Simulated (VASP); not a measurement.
# CrSeO in VASP: relaxation of cell and atoms with PBE

Aim: the relaxation of cell and atoms of CrSeO with PBE.

All numbers are computed with VASP 6.6.1; they aren't measurements. Logs are shortened: lines on timing, memory, paths and dates and some standing lists are left out, and cuts for length are marked.

## (1) The cell of the first run

The cell holds a slab with vacuum, 3 atoms: a = 2.989 Å, b = 2.989 Å, c = 18.000 Å, α = 90.00°, β = 90.00°, γ = 120.00°.

## (2) Relaxation of cell and atoms, PBE

Contents of INCAR:

```
SYSTEM = CrSeO
  ALGO = Normal
  AMIX = 0.1
  AMIX_MAG = 0.4
  BMIX = 1E-4
  BMIX_MAG = 1E-4
  DIPOL = 0.5 0.5 0.500
  EDIFF = 1E-7
  EDIFFG = -0.005
  ENCUT = 800
  GGA = PE
  GGA_COMPAT = .False.
  IBRION = 2
  IDIPOL = 3
  ISIF = 3
  ISMEAR = -1
  KPAR = 4
  LASPH = .True.
  LCHARG = .False.
  LDIPOL = .True.
  LREAL = .False.
  LWAVE = .False.
  NELM = 300
  NELMDL = -8
  NELMIN = 4
  NSW = 80
  PREC = Accurate
  SIGMA = 0.02
```

Contents of KPOINTS:

```
k-points
0
Gamma
  12 12 1
  0 0 0
```

Contents of POSCAR:

```
CrSeO
1.0
    2.9893761650      0.0000000000      0.0000000000
   -1.4946880825      2.5888757004      0.0000000000
    0.0000000000      0.0000000000     18.0000000000
Cr O Se
1 1 1
Direct
    0.3333333333      0.6666666667      0.5000000000
    0.6666666667      0.3333333333      0.5810766939
    0.6666666667      0.3333333333      0.4189233061
```

Potentials or basis: VASP PAW PBE potentials, release 64 (Cr_pv, O, Se).

Launch:

```console
> cat potpaw_PBE.64/Cr_pv/POTCAR potpaw_PBE.64/O/POTCAR potpaw_PBE.64/Se/POTCAR > POTCAR
> mpirun -np 4 vasp_std > vasp.out
```

OUTCAR:

```text
SYSTEM = CrSeO
   AMIX = 0.1
   AMIX_MAG = 0.4
   EDIFF = 1E-7
   EDIFFG = -0.005
   ENCUT = 800
   GGA = PE
   IBRION = 2
   ISIF = 3
   ISMEAR = -1
   LASPH = .True.
   LREAL = .False.
   NELM = 300
   NELMDL = -8
   NELMIN = 4
   NSW = 80
   PREC = Accurate

 ion  position               nearest neighbor table
   1  0.333  0.667  0.500-   2 2.26   3 2.26   2 2.26   3 2.26   2 2.26   3 2.26
   2  0.667  0.333  0.581-   1 2.26   1 2.26   1 2.26
   3  0.667  0.333  0.419-   1 2.26   1 2.26   1 2.26

  LATTYP: Found a hexagonal cell.
 ALAT       =     2.9893761650
 C/A-ratio  =     6.0213231813

  Lattice vectors:

 A1 = (   2.9893761650,   0.0000000000,   0.0000000000)
 A2 = (  -1.4946880825,   2.5888757004,   0.0000000000)
 A3 = (   0.0000000000,   0.0000000000,  18.0000000000)

Analysis of symmetry for initial positions (statically):
=====================================================================
 Subroutine PRICEL returns:
 Original cell was already a primitive cell.

 Routine SETGRP: Setting up the symmetry group for a
 hexagonal supercell.

 Subroutine GETGRP returns: Found  6 space group operations
 (whereof  6 operations were pure point group operations)
 out of a pool of 24 trial point group operations.

The static configuration has the point symmetry C_3v.

Analysis of symmetry for dynamics (positions and initial velocities):
=====================================================================
 Subroutine PRICEL returns:
 Original cell was already a primitive cell.

 Routine SETGRP: Setting up the symmetry group for a
 hexagonal supercell.

 Subroutine GETGRP returns: Found  6 space group operations
 (whereof  6 operations were pure point group operations)
 out of a pool of 24 trial point group operations.

The dynamic configuration has the point symmetry C_3v.

 Subroutine INISYM returns: Found  6 space group operations
 (whereof  6 operations are pure point group operations),
 and found     1 'primitive' translations

----------------------------------------------------------------------------------------

                                     Primitive cell

  volume of cell :     139.3042

  direct lattice vectors                    reciprocal lattice vectors
     2.989376165  0.000000000  0.000000000     0.334517955  0.193134031  0.000000000
    -1.494688082  2.588875700  0.000000000     0.000000000  0.386268062  0.000000000
     0.000000000  0.000000000 18.000000000     0.000000000  0.000000000  0.055555556

  length of vectors
     2.989376165  2.989376165 18.000000000     0.386268062  0.386268062  0.055555556

  position of ions in fractional coordinates (direct lattice)
     0.333333333  0.666666667  0.500000000
     0.666666667  0.333333333  0.581076694
     0.666666667  0.333333333  0.418923306

  ion indices of the primitive-cell ions
   primitive index   ion index
                 1           1
                 2           2
                 3           3

----------------------------------------------------------------------------------------

 KPOINTS: k-points

Automatic generation of k-mesh.
 Grid dimensions read from file:
 generate k-points for:   12   12    1

 Generating k-lattice:

  Cartesian coordinates                     Fractional coordinates (reciprocal lattice)
     0.027876496  0.016094503  0.000000000     0.083333333 -0.000000000  0.000000000
     0.000000000  0.032189005  0.000000000     0.000000000  0.083333333  0.000000000
     0.000000000  0.000000000  0.055555556     0.000000000  0.000000000  1.000000000

  Length of vectors
     0.032189005  0.032189005  0.055555556

  Shift w.r.t. Gamma in fractional coordinates (k-lattice)
     0.000000000  0.000000000  0.000000000

 Subroutine IBZKPT returns following result:
 ===========================================

 Found     19 irreducible k-points:

 Following reciprocal coordinates:
            Coordinates               Weight
  0.000000  0.000000  0.000000      1.000000
  0.083333  0.000000  0.000000      6.000000
  0.166667 -0.000000  0.000000      6.000000
  0.250000  0.000000  0.000000      6.000000
  0.333333  0.000000  0.000000      6.000000
  0.416667 -0.000000  0.000000      6.000000
[... 11 lines left out ...]
  0.333333  0.250000  0.000000     12.000000
  0.333333  0.333333  0.000000      2.000000
   k-points           NKPTS =     19   k-points in BZ     NKDIM =     19   number of bands    NBANDS=     16
   number of dos      NEDOS =    301   number of ions     NIONS =      3
   total plane-waves  NPLWV = 131712
   dimension x,y,z NGX =    28 NGY =   28 NGZ =  168
   dimension x,y,z NGXF=    56 NGYF=   56 NGZF=  336
   ions per type =               1   1   1
   NGX,Y,Z   is equivalent  to a cutoff of  15.57, 15.57, 15.52 a.u.
   NGXF,Y,Z  is equivalent  to a cutoff of  31.14, 31.14, 31.03 a.u.
 SYSTEM =  CrSeO
   PREC   = accura    normal or accurate (medium, high low for compatibility)
   ISTART =      0    job   : 0-new  1-cont  2-samecut
   ICHARG =      2    charge: 1-file 2-atom 10-const
   ISPIN  =      1    spin polarized calculation?
   LNONCOLLINEAR =      F non collinear calculations
   LSORBIT =      F    spin-orbit coupling
   LASPH  =      T    aspherical Exc in radial PAW
   ENCUT  =  800.0 eV  58.80 Ry    7.67 a.u.   6.89  6.89 41.51*2*pi/ulx,y,z
   NELM   =    300;   NELMIN=  4; NELMDL= -8     # of ELM steps
   EDIFF  = 0.1E-06   stopping-criterion for ELM
   LREAL  =      F    real-space projection
   EDIFFG = -.5E-02   stopping-criterion for IOM
   NSW    =     80    number of steps for IOM
   IBRION =      2    ionic relax: 0-MD 1-quasi-New 2-CG
   NFREE  =      1    steps in history (QN), initial steepest desc. (CG)
   ISIF   =      3    stress and relaxation
   ISYM   =      2    0-nonsym 1-usesym 2-fastsym
   POTIM  = 0.5000    time-step for ionic-motion
   TEBEG  =    0.0;   TEEND  =   0.0 temperature during run
   PSTRESS=    0.0 pullay stress
   NELECT =      24.0000    total number of electrons
   NUPDOWN=      -1.0000    fix difference up-down
   EMIN   =  10.00;   EMAX   =-10.00  energy-range for DOS
   EFERMI =   0.00;   METHOD = LEGACY
   ISMEAR =    -1;   SIGMA  =   0.02  broadening in eV -4-tet -1-fermi 0-gaus
   EFERMI_NEDOS =   21; number of points for ismear=-14 and -15
   IALGO  =     38    algorithm
   IMIX   =      4    mixing-type and parameters
     AMIX     =   0.10;   BMIX     =  0.00
     AMIX_MAG =   0.40;   BMIX_MAG =  0.00
  volume/ion in A,a.u.               =      46.43       313.36
  Fermi-wavevector in a.u.,A,eV,Ry     =   0.910941  1.721430 11.290311  0.829814
  Thomas-Fermi vector in A             =   2.035163
   LORBIT       =      0    0 simple, 1 ext, 2 COOP (PROOUT), +10 PAW based schemes
   GGA     = PE    functional components
   LHFCALC =     F    Hartree Fock is set to
   AEXX    =    0.0000 exact exchange contribution
   IVDW    =     0    specifies the selected vdW correction
   LEPSILON=     F    determine dielectric tensor
   LRPA    =     F    only Hartree local field effects (RPA)
 conjugate gradient relaxation of ions
 non-spin polarized calculation
  energy-cutoff  :      800.00
  volume of cell :      139.30
 maximum number of plane-waves:      7185
 NGX is ok and might be reduce to    28
   NGX = 13   NGY = 13   NGZ = 83

--------------------------------------- Ionic step        1  -------------------------------------------

 number of electron      24.0000000 magnetization

 Free energy of the ion-electron system (eV)
  ---------------------------------------------------
  ext. energy  EPLUGINS =         0.00000000
  ---------------------------------------------------
  free energy    TOTEN  =       -19.05495642 eV

  energy without entropy =      -19.05495642  energy(sigma->0) =      -19.05495642

------------------------ aborting loop because EDIFF is reached ----------------------------------------

  FORCE on cell =-STRESS in cart. coord.  units (eV):
  Direction    XX          YY          ZZ          XY          YZ          ZX
  --------------------------------------------------------------------------------------
  -------------------------------------------------------------------------------------
  Total        0.0454679      0.0454679     -2.5044204      0.0000000      0.0000000     -0.0000000
  in kB        0.5229398      0.5229398    -28.8040492      0.0000000      0.0000000     -0.0000000
  external PRESSURE =      -9.2527232 kB  Pullay stress =       0.0000000 kB
[... 92 lines left out ...]
  FREE ENERGIE OF THE ION-ELECTRON SYSTEM (eV)
  ---------------------------------------------------
  free  energy   TOTEN  =       -20.6163039172 eV

  energy  without entropy=      -20.6120761539  energy(sigma->0) =      -20.61419004

 dipolmoment           0.000000      0.000000     -0.018439 electrons x Angstroem

 dipolmoment           0.000000      0.000000      0.092133 electrons x Angstroem

[... ionic steps 4 to 13 ...]

--------------------------------------- Ionic step       14  -------------------------------------------

 number of electron      23.9999999 magnetization

------------------------ aborting loop because EDIFF is reached ----------------------------------------

  FORCE on cell =-STRESS in cart. coord.  units (eV):
  Direction    XX          YY          ZZ          XY          YZ          ZX
  --------------------------------------------------------------------------------------
  -------------------------------------------------------------------------------------
  Total        0.0223530      0.0223530      0.0219323      0.0000000      0.0000000      0.0000000
  in kB        0.2794331      0.2794331      0.2741745      0.0000000      0.0000000      0.0000000
  external PRESSURE =       0.2776802 kB  Pullay stress =       0.0000000 kB
[... 59 lines left out ...]
  energy  without entropy=      -20.6856124053  energy(sigma->0) =      -20.68697087

--------------------------------------- Ionic step       16  -------------------------------------------

 number of electron      23.9999999 magnetization

 dipolmoment          -0.000000     -0.000000      0.106742 electrons x Angstroem

 Free energy of the ion-electron system (eV)
  ---------------------------------------------------
  ext. energy  EPLUGINS =         0.00000000
  ---------------------------------------------------
  free energy    TOTEN  =       -20.68832823 eV

  energy without entropy =      -20.68560937  energy(sigma->0) =      -20.68696880

 E-fermi :  -1.4711     XC(G=0):  -4.1612

 val. band max:       -1.5463912152   @ k =   0.3333   0.3333   0.0000
 cond. band min:      -1.4626652395   @ k =   0.3333   0.2500   0.0000
 fundamental gap:      0.0837259756
 Fermi energy:        -1.4710547578

 k-point     1 :       0.0000    0.0000    0.0000
  band No.  band energies     occupation
      1     -45.5601      2.00000
      2     -45.3924      2.00000
      3     -45.3924      2.00000
      4     -20.7241      2.00000
      5     -17.7513      2.00000
      6      -8.2037      2.00000
[... 8 lines left out ...]
     15       1.4786      0.00000
     16       1.4786      0.00000
[... 327 lines left out ...]
      2     -45.5179      2.00000
      3     -45.5169      2.00000
      4     -20.0048      2.00000
      5     -14.3621      2.00000
      6      -7.8753      2.00000
[... 8 lines left out ...]
     15      -0.0351      0.00000
     16       0.5973      0.00000

------------------------ aborting loop because EDIFF is reached ----------------------------------------

 vacuum level on the upper side and lower side of the slab       (xc-potential included)         1.237        -1.295

  FORCE on cell =-STRESS in cart. coord.  units (eV):
  Direction    XX          YY          ZZ          XY          YZ          ZX
  --------------------------------------------------------------------------------------
  -------------------------------------------------------------------------------------
  Total        0.0117767      0.0117767      0.0101076     -0.0000000      0.0000000     -0.0000000
  in kB        0.1471872      0.1471872      0.1263267     -0.0000000      0.0000000     -0.0000000
  external PRESSURE =       0.1402337 kB  Pullay stress =       0.0000000 kB

 VOLUME and BASIS-vectors are now :
 -----------------------------------------------------------------------------
  energy-cutoff  :      800.00
  volume of cell :      128.19
      direct lattice vectors                 reciprocal lattice vectors
     2.934474337 -0.000000000 -0.000000000     0.340776536  0.196747425  0.000000000
    -1.467237169  2.541329323  0.000000000     0.000000000  0.393494850  0.000000000
    -0.000000000 -0.000000000 17.189859112     0.000000000 -0.000000000  0.058173833
[... 9 lines left out ...]
  FREE ENERGIE OF THE ION-ELECTRON SYSTEM (eV)
  ---------------------------------------------------
  free  energy   TOTEN  =       -20.6883282347 eV

  energy  without entropy=      -20.6856093726  energy(sigma->0) =      -20.68696880

 reached required accuracy - stopping structural energy minimisation

 vacuum level on the upper side and lower side of the slab         5.042         2.448
```

Run time: 13 min. Hardware: 4 MPI ranks of Intel Xeon Platinum 8259CL at 2.50GHz (Skylake/Cascade Lake), shared host; peak memory 0.47 GiB.

Results:

```yaml
Free_energy: -20.6883 eV
Relaxed_cell: a = 2.934 Å, b = 2.934 Å, c = 17.190 Å, α = 90.00°, β = 90.00°, γ = 120.00°
Space_group_after_relaxing_to_0.1_Å: P3m1 (No. 156)
Energy_gained_by_relaxing: 544.5 meV/atom
Ionic_steps: 16
Band_gap_on_the_k_mesh: zero (bands 12 and 13 overlap by 0.31 eV)
```

Forces in eV/Å, atoms in the order of the input:
```
Cr   0.000  0.000  0.001
O    0.000  0.000  0.002
Se   0.000  0.000 -0.003
```

The path:
```
step  energy change (eV)  largest force (eV/Å)  pressure (GPa)  volume (Å³)
   1              0.0000                7.8098           -0.93       139.30
   2             -1.4712                1.4892           -1.43       133.89
   3             -1.5613                0.8812           -2.52       135.15
   4             -1.5116                1.6921            3.80       122.04
   5             -1.6207                0.4560           -0.19       129.30
   6             -1.6207                0.4597           -0.13       129.19
   7             -1.6314                0.2127           -0.07       128.63
   8             -1.6328                0.1447            0.00       128.23
   9             -1.6332                0.0315           -0.03       128.37
  10             -1.6332                0.0369           -0.02       128.36
  11             -1.6334                0.0164           -0.02       128.25
  12             -1.6334                0.0133           -0.02       128.26
  13             -1.6334                0.0143           -0.02       128.25
  14             -1.6334                0.0102            0.03       128.16
  15             -1.6334                0.0032           -0.02       128.21
  16             -1.6334                0.0026            0.01       128.19
```

Final structure:
```xyz
3
Lattice="2.9345 0.0000 0.0000 -1.4672 2.5413 0.0000 0.0000 0.0000 17.1899" Properties=species:S:1:pos:R:3 pbc="T T T"
Cr    0.0000    1.6942    8.8444
O     1.4672    0.8471    9.8242
Se    1.4672    0.8471    7.1162
```

Levels at points of the mesh, in eV from the Fermi level:
```tsv
k point	band 8	band 9	band 10	band 11	band 12	band 13	band 14	band 15	band 16
(0.00, 0.00, 0.00)	-4.70	-3.88	-1.40	-1.40	0.24	1.56	1.56	2.95	2.95
(0.50, 0.00, 0.00)	-4.76	-4.53	-2.84	-1.71	-0.86	0.25	0.54	1.67	2.43
```

Caveat: the relaxation moved the vacuum too, so the length across it says nothing of the material; the run has no spin polarisation; semilocal functionals often make such compounds metallic where correlation or magnetic order opens a gap, which also shifts bond lengths.

The gap in the log of VASP goes by the Fermi energy; the results here count the filled bands.

Checking the settings:

A setting needs another look in the VASP run above. ISIF = 3 relaxes the whole cell, including the vector across the vacuum. That length has no physical value to relax to, so the relaxed volume means nothing, and if the vacuum shrinks the periodic images begin to interact. Only the in-plane vectors should relax.

The run was repeated with this line in the INCAR, all else as before:

```
LATTICE_CONSTRAINTS = .TRUE. .TRUE. .FALSE.
```

|  | first run | second run |
| --- | --- | --- |
| length of the vector across the vacuum (Å) | 17.190 | 18.000 |
| relaxed length of the first cell vector (Å) | 2.934 | 2.934 |
| relaxed length of the second cell vector (Å) | 2.934 | 2.934 |

The first run's third vector and volume are artefacts of the relaxation. The in-plane vectors agree to 0.002 Å, so those stand.

Both runs used VASP 6.6.1, the later one in a build with local bug fixes that don't change this comparison. The second took 13 min on one core of an Intel Xeon Platinum 8259CL, on a shared host.
